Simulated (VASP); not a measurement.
# ScInTeSe (P1) in VASP: relaxation of cell and atoms with PBE

Aim: the relaxation of cell and atoms of ScInTeSe with PBE.

Everything below comes from runs of VASP 6.6.1. Logs are shortened: lines on timing, memory, paths and dates and some standing lists are left out, and cuts for length are marked.

## Step 1: Starting point

The typed cell holds 8 atoms: a = 4.149 Å, b = 8.125 Å, c = 8.036 Å, α = 88.14°, β = 89.99°, γ = 120.36°.

The cell was built by a generator and needn't be a form met in nature.

## Step 2: Relaxation of cell and atoms, PBE

Contents of INCAR:

```
PREC = Normal
ENCUT = 520
EDIFF = 1E-5
ISMEAR = 0
SIGMA = 0.15
LREAL = Auto
LASPH = T
NELM = 80
ALGO = Fast
ISIF = 3
LWAVE = F
LCHARG = F
GGA = PE
IBRION = 2
NSW = 110
EDIFFG = -0.03
ISYM = 0
KPAR = 4
```

Contents of KPOINTS:

```
Automatic mesh
0
Gamma
  6 6 3
```

Contents of POSCAR:

```
ScInTeSe
1.0
    4.1484969400      0.0121188800      0.0001681900
   -4.1275064300      6.9975285200      0.1325745800
    0.0003325500      0.1515292600      8.0341015400
Sc In Te Se
2 2 2 2
Direct
    0.9496323300      0.0192111700      0.9754009900
    0.9385277600      0.5017728800      0.9970705100
    0.0275277900      0.9773078700      0.5059458500
    0.0518614800      0.4952431100      0.5152351900
    0.3617535100      0.3534960300      0.2523685900
    0.2950586500      0.8137546800      0.2153137300
    0.6023977700      0.1745958200      0.8170996900
    0.7188929600      0.6539213000      0.8306376600
```

Potentials or basis: VASP PAW PBE potentials, release 64 (Sc_sv, In_d, Te, Se).

The run is started by

```sh
cat potpaw_PBE.64/Sc_sv/POTCAR potpaw_PBE.64/In_d/POTCAR potpaw_PBE.64/Te/POTCAR potpaw_PBE.64/Se/POTCAR > POTCAR
mpirun -np 4 vasp_std > vasp.out
```

OUTCAR:

```text
PREC = Normal
   ENCUT = 520
   EDIFF = 1E-5
   ISMEAR = 0
   LREAL = Auto
   LASPH = T
   NELM = 80
   ISIF = 3
   GGA = PE
   IBRION = 2
   NSW = 110
   EDIFFG = -0.03
   ISYM = 0

 ion  position               nearest neighbor table
   1  0.950  0.019  0.975-   7 2.64   7 2.65   8 2.90   6 3.01   6 3.28   5 3.31
   2  0.939  0.502  0.997-   8 2.28   7 2.76   6 2.86   5 2.88   8 3.11   5 3.27
   3  0.028  0.977  0.506-   6 3.18   5 3.28   7 3.30   8 3.39   6 3.55   4 3.96   4 3.97
   4  0.052  0.495  0.515-   5 3.02   6 3.24   5 3.29   7 3.29   3 3.96   3 3.97
   5  0.362  0.353  0.252-   2 2.88   4 3.02   2 3.27   3 3.28   4 3.29   1 3.31
   6  0.295  0.814  0.215-   2 2.86   1 3.01   3 3.18   4 3.24   1 3.28   3 3.55
   7  0.602  0.175  0.817-   1 2.64   1 2.65   2 2.76   4 3.29   3 3.30
   8  0.719  0.654  0.831-   2 2.28   1 2.90   2 3.11   3 3.39

IMPORTANT INFORMATION: All symmetrisations will be switched off!
NOSYMM: (Re-)initialisation of all symmetry stuff for point group C_1.

----------------------------------------------------------------------------------------

                                     Primitive cell

  volume of cell :     233.5422

  direct lattice vectors                    reciprocal lattice vectors
     4.148496940  0.012118880  0.000168190     0.240636475  0.141990841 -0.002688016
    -4.127506430  6.997528520  0.132574580    -0.000416793  0.142712748 -0.002691654
     0.000332550  0.151529260  8.034101540     0.000001840 -0.002357944  0.124513898

  length of vectors
     4.148514645  8.125225581  8.035530398     0.279418213  0.142738738  0.124536222

  position of ions in fractional coordinates (direct lattice)
     0.949632330  0.019211170  0.975400990
     0.938527760  0.501772880  0.997070510
     0.027527790  0.977307870  0.505945850
     0.051861480  0.495243110  0.515235190
     0.361753510  0.353496030  0.252368590
     0.295058650  0.813754680  0.215313730
     0.602397770  0.174595820  0.817099690
     0.718892960  0.653921300  0.830637660

  ion indices of the primitive-cell ions
   primitive index   ion index
                 1           1
                 2           2
                 3           3
                 4           4
                 5           5
                 6           6
                 7           7
                 8           8

----------------------------------------------------------------------------------------

 KPOINTS: Automatic mesh

Automatic generation of k-mesh.
 Grid dimensions read from file:
 generate k-points for:    6    6    3

 Generating k-lattice:

  Cartesian coordinates                     Fractional coordinates (reciprocal lattice)
     0.040106079  0.023665140 -0.000448003     0.166666667 -0.000000000 -0.000000000
    -0.000069466  0.023785458 -0.000448609     0.000000000  0.166666667  0.000000000
     0.000000613 -0.000785981  0.041504633    -0.000000000  0.000000000  0.333333333

  Length of vectors
     0.046569702  0.023789790  0.041512074

  Shift w.r.t. Gamma in fractional coordinates (k-lattice)
     0.000000000  0.000000000  0.000000000

 Subroutine IBZKPT returns following result:
 ===========================================

 Found     56 irreducible k-points:

 Following reciprocal coordinates:
            Coordinates               Weight
  0.000000  0.000000  0.000000      1.000000
  0.166667  0.000000 -0.000000      2.000000
  0.333333  0.000000 -0.000000      2.000000
  0.500000  0.000000 -0.000000      1.000000
  0.000000  0.166667 -0.000000      2.000000
  0.166667  0.166667 -0.000000      2.000000
[... 16 lines left out ...]
  0.333333 -0.000000  0.333333      2.000000
  0.500000  0.000000  0.333333      2.000000
 [... further k-points ...]
   k-points           NKPTS =     56   k-points in BZ     NKDIM =     56   number of bands    NBANDS=     43
   number of dos      NEDOS =    301   number of ions     NIONS =      8
   total plane-waves  NPLWV =  55296
   dimension x,y,z NGX =    24 NGY =   48 NGZ =   48
   dimension x,y,z NGXF=    48 NGYF=   96 NGZF=   96
   ions per type =               2   2   2   2
   NGX,Y,Z   is equivalent  to a cutoff of   9.62,  9.82,  9.93 a.u.
   NGXF,Y,Z  is equivalent  to a cutoff of  19.24, 19.64, 19.86 a.u.
 SYSTEM =  unknown system
   PREC   = normal    normal or accurate (medium, high low for compatibility)
   ISTART =      0    job   : 0-new  1-cont  2-samecut
   ICHARG =      2    charge: 1-file 2-atom 10-const
   ISPIN  =      1    spin polarized calculation?
   LNONCOLLINEAR =      F non collinear calculations
   LSORBIT =      F    spin-orbit coupling
   LASPH  =      T    aspherical Exc in radial PAW
   ENCUT  =  520.0 eV  38.22 Ry    6.18 a.u.   7.71 15.11 14.94*2*pi/ulx,y,z
   NELM   =     80;   NELMIN=  2; NELMDL= -5     # of ELM steps
   EDIFF  = 0.1E-04   stopping-criterion for ELM
   LREAL  =      T    real-space projection
   EDIFFG = -.3E-01   stopping-criterion for IOM
   NSW    =    110    number of steps for IOM
   IBRION =      2    ionic relax: 0-MD 1-quasi-New 2-CG
   NFREE  =      1    steps in history (QN), initial steepest desc. (CG)
   ISIF   =      3    stress and relaxation
   ISYM   =      0    0-nonsym 1-usesym 2-fastsym
   POTIM  = 0.5000    time-step for ionic-motion
   TEBEG  =    0.0;   TEEND  =   0.0 temperature during run
   PSTRESS=    0.0 pullay stress
   NELECT =      72.0000    total number of electrons
   NUPDOWN=      -1.0000    fix difference up-down
   EMIN   =  10.00;   EMAX   =-10.00  energy-range for DOS
   EFERMI =   0.00;   METHOD = LEGACY
   ISMEAR =     0;   SIGMA  =   0.15  broadening in eV -4-tet -1-fermi 0-gaus
   EFERMI_NEDOS =   21; number of points for ismear=-14 and -15
   IALGO  =     68    algorithm
   IMIX   =      4    mixing-type and parameters
     AMIX     =   0.40;   BMIX     =  1.00
     AMIX_MAG =   1.60;   BMIX_MAG =  1.00
  volume/ion in A,a.u.               =      29.19       197.00
  Fermi-wavevector in a.u.,A,eV,Ry     =   1.105937  2.089919 16.641253  1.223098
  Thomas-Fermi vector in A             =   2.242431
   LORBIT       =      0    0 simple, 1 ext, 2 COOP (PROOUT), +10 PAW based schemes
   GGA     = PE    functional components
   LHFCALC =     F    Hartree Fock is set to
   AEXX    =    0.0000 exact exchange contribution
   IVDW    =     0    specifies the selected vdW correction
   LEPSILON=     F    determine dielectric tensor
   LRPA    =     F    only Hartree local field effects (RPA)
 conjugate gradient relaxation of ions
 non-spin polarized calculation
 RMM-DIIS sequential band-by-band and
 Gauss-broadening in eV      SIGMA  =   0.15
  energy-cutoff  :      520.00
  volume of cell :      233.54
 maximum number of plane-waves:      6314
   NGX = 15   NGY = 31   NGZ = 29

--------------------------------------- Ionic step        1  -------------------------------------------

 number of electron      72.0000021 magnetization

 Free energy of the ion-electron system (eV)
  ---------------------------------------------------
  ext. energy  EPLUGINS =         0.00000000
  ---------------------------------------------------
  free energy    TOTEN  =       -37.64733161 eV

  energy without entropy =      -37.64079439  energy(sigma->0) =      -37.64406300

------------------------ aborting loop because EDIFF is reached ----------------------------------------

  FORCE on cell =-STRESS in cart. coord.  units (eV):
  Direction    XX          YY          ZZ          XY          YZ          ZX
  --------------------------------------------------------------------------------------
  -------------------------------------------------------------------------------------
  Total        2.7888382      2.6177644      2.4106558     -2.4995323     -2.6673334      1.8353387
  in kB       19.1323617     17.9587380     16.5379042    -17.1476262    -18.2987985     12.5910368
  external PRESSURE =      17.8763346 kB  Pullay stress =       0.0000000 kB
[... 107 lines left out ...]
  FREE ENERGIE OF THE ION-ELECTRON SYSTEM (eV)
  ---------------------------------------------------
  free  energy   TOTEN  =       -38.2942360575 eV

  energy  without entropy=      -38.2892851572  energy(sigma->0) =      -38.29176061

 E-fermi :   4.7449     XC(G=0):  -9.1804

 val. band max:        4.6300450040   @ k =  -0.0000   0.1667   0.3333
 cond. band min:       4.8844266431   @ k =   0.5000   0.1667   0.3333
 fundamental gap:      0.2543816392
 Fermi energy:         4.7449206540

 k-point     1 :       0.0000    0.0000    0.0000
  band No.  band energies     occupation
      1     -45.6187      2.00000
      2     -45.5757      2.00000
      3     -24.2374      2.00000
      4     -24.2340      2.00000
      5     -24.2122      2.00000
      6     -24.1895      2.00000
[... 1093 lines left out ...]
     42       6.5548      0.00000
     43       6.6288      0.00000

 [... further k-points ...]

[... ionic steps 4 to 51 ...]

--------------------------------------- Ionic step       52  -------------------------------------------

 number of electron      71.9999973 magnetization

------------------------ aborting loop because EDIFF is reached ----------------------------------------

  FORCE on cell =-STRESS in cart. coord.  units (eV):
  Direction    XX          YY          ZZ          XY          YZ          ZX
  --------------------------------------------------------------------------------------
  -------------------------------------------------------------------------------------
  Total        0.1144939      0.1369286      0.1546518      0.0044677      0.0041373      0.0408239
  in kB        0.7812016      0.9342755      1.0552024      0.0304832      0.0282293      0.2785448
  external PRESSURE =       0.9235598 kB  Pullay stress =       0.0000000 kB
[... 69 lines left out ...]
  energy  without entropy=      -38.8418601453  energy(sigma->0) =      -38.84348166

--------------------------------------- Ionic step       54  -------------------------------------------

 number of electron      71.9999971 magnetization

 Free energy of the ion-electron system (eV)
  ---------------------------------------------------
  ext. energy  EPLUGINS =         0.00000000
  ---------------------------------------------------
  free energy    TOTEN  =       -38.84515635 eV

  energy without entropy =      -38.84193298  energy(sigma->0) =      -38.84354466

 E-fermi :   4.7014     XC(G=0):  -9.1560

 val. band max:        4.5778809943   @ k =  -0.0000   0.1667   0.3333
 cond. band min:       4.8553233069   @ k =  -0.0000  -0.1667   0.3333
 fundamental gap:      0.2774423126
 Fermi energy:         4.7013545241

 k-point     1 :       0.0000    0.0000    0.0000
  band No.  band energies     occupation
      1     -45.6636      2.00000
      2     -45.6371      2.00000
      3     -24.2832      2.00000
      4     -24.2788      2.00000
      5     -24.2577      2.00000
      6     -24.2493      2.00000
[... 1093 lines left out ...]
     42       6.5010      0.00000
     43       6.5677      0.00000

 [... further k-points ...]

------------------------ aborting loop because EDIFF is reached ----------------------------------------

  FORCE on cell =-STRESS in cart. coord.  units (eV):
  Direction    XX          YY          ZZ          XY          YZ          ZX
  --------------------------------------------------------------------------------------
  -------------------------------------------------------------------------------------
  Total       -0.0935903     -0.0132987     -0.0670640     -0.0460297      0.0600331      0.1186427
  in kB       -0.6371115     -0.0905300     -0.4565347     -0.3133451      0.4086726      0.8076548
  external PRESSURE =      -0.3947254 kB  Pullay stress =       0.0000000 kB
[... 23 lines left out ...]
  FREE ENERGIE OF THE ION-ELECTRON SYSTEM (eV)
  ---------------------------------------------------
  free  energy   TOTEN  =       -38.8451563486 eV

  energy  without entropy=      -38.8419329811  energy(sigma->0) =      -38.84354466

 reached required accuracy - stopping structural energy minimisation
```

Wall time 50 min (4 MPI ranks of Intel Xeon Platinum 8559C (Emerald Rapids), shared host); peak memory 0.49 GiB.

What came out:

```
Free energy                            : -38.8452 eV
Relaxed volume                         : 29.42 Å³/atom
Relaxed cell                           : a = 4.094 Å, b = 8.162 Å, c = 8.128 Å, α = 89.66°, β = 90.57°, γ = 119.92°
Space group after relaxing (to 0.05 Å) : P1 (No. 1)
Energy gained by relaxing              : 149.7 meV/atom
Ionic steps                            : 54
Pressure after relaxing                : 0.0 GPa
Largest force after relaxing           : 0.027 eV/Å
Band gap on the k mesh                 : 0.28 eV, indirect (least direct gap 0.36 eV)
```

Forces in eV/Å, atoms in the order of the input:
```
Sc   0.018 -0.004  0.011
Sc   0.004  0.012 -0.003
In  -0.008 -0.013  0.002
In  -0.015  0.015  0.000
Te   0.020  0.014 -0.011
Te   0.002  0.001 -0.005
Se  -0.018  0.000  0.011
Se  -0.002 -0.025 -0.005
```

Step by step:
```
step  energy change (eV)  largest force (eV/Å)  pressure (GPa)  volume (Å³)
   1              0.0000                3.8558            1.79       233.54
   3             -0.6469                1.0698           -1.61       243.37
   5             -0.9703                0.5137            1.50       226.71
   7             -1.1157                0.3814           -0.13       234.24
   9             -1.1564                0.1790            0.11       233.61
  11             -1.1668                0.1150           -0.16       235.16
  13             -1.1746                0.1158            0.15       233.88
  15             -1.1804                0.0955            0.11       234.06
  17             -1.1814                0.1172           -0.05       235.02
  19             -1.1831                0.0932            0.07       234.69
  21             -1.1859                0.0617            0.04       234.26
  23             -1.1860                0.0709            0.13       234.16
  25             -1.1878                0.0764           -0.14       235.69
  27             -1.1899                0.0549            0.06       235.13
  29             -1.1900                0.0537            0.06       235.17
  31             -1.1912                0.0548            0.02       235.62
  33             -1.1916                0.0718           -0.02       236.03
  35             -1.1917                0.0838           -0.09       236.18
  37             -1.1930                0.0575            0.02       235.55
  39             -1.1943                0.0339            0.01       235.62
  41             -1.1956                0.0508            0.01       235.36
  43             -1.1959                0.0486            0.07       235.10
  45             -1.1965                0.0534           -0.06       235.79
  47             -1.1966                0.0417           -0.03       235.62
  49             -1.1966                0.0407           -0.05       235.60
  51             -1.1972                0.0423            0.02       235.14
  53             -1.1978                0.0313            0.03       235.13
  54             -1.1978                0.0265           -0.04       235.36
```

Final structure:
```xyz
8
Lattice="4.0936 0.0046 -0.0213 -4.0791 7.0692 0.0272 -0.0386 0.0014 8.1280" Properties=species:S:1:pos:R:3 pbc="T T T"
Sc    4.0171    0.0186    8.0563
Sc    1.9762    3.5201    8.1188
In    0.0080    6.9931    4.0665
In   -2.0436    3.5653    4.1534
Te   -0.0282    2.3347    1.8468
Te   -2.0583    5.8980    1.7817
Se    1.9733    1.2000    6.7148
Se   -0.0693    4.7009    6.7914
```

Levels at points of the mesh, in eV from the valence-band top:
| k point | band 34 | band 35 | band 36 | band 37 | band 38 | band 39 |
| --- | --- | --- | --- | --- | --- | --- |
| (0.00, 0.00, 0.00) | -1.22 | -0.31 | -0.28 | 0.85 | 1.22 | 1.22 |
| (0.50, 0.00, 0.00) | -1.55 | -1.25 | -1.18 | 0.82 | 0.86 | 1.47 |
| (0.00, 0.50, 0.00) | -1.07 | -1.05 | -0.89 | 0.78 | 0.86 | 1.67 |
| (0.50, 0.50, 0.00) | -2.07 | -1.39 | -1.34 | 0.82 | 0.88 | 1.60 |

Caveat: spin-orbit coupling is left out, which moves the levels of the heavy elements; an odd mesh through Γ misses points on the zone boundary, where band edges often lie.

Follow-up:

There is a warning in the output of the VASP run above:

```
You have a (more or less) 'small supercell' and for smaller cells
it is recommended to use the reciprocal-space projection scheme!
The real-space optimization is not efficient for small cells and it
is also less accurate ...
Therefore, set LREAL=.FALSE. in the INCAR file.
```

LREAL = Auto evaluates the projectors on a real-space grid. That approximation is meant to save time in large cells, and LREAL = .FALSE. avoids its error.

So the calculation was run again with this line in the INCAR, all else as before:

```
LREAL = .FALSE.
```

The warning no longer appears.

|  | first run | second run |
| --- | --- | --- |
| energy per atom, σ → 0 (eV) | -4.8554 | -4.8543 |
| relaxed volume per atom (Å³) | 29.42 | 29.43 |
| relaxed length of the first cell vector (Å) | 4.094 | 4.092 |
| relaxed length of the second cell vector (Å) | 8.162 | 8.167 |
| relaxed length of the third cell vector (Å) | 8.128 | 8.133 |
| gap on the k mesh (eV) | 0.28 | 0.28 |

Here the values hardly move, which could only be known by checking.

Both runs used VASP 6.6.1, the later one in a build with local bug fixes. The second took 129 min on one core of an Intel Xeon 6975P-C, on a shared host.
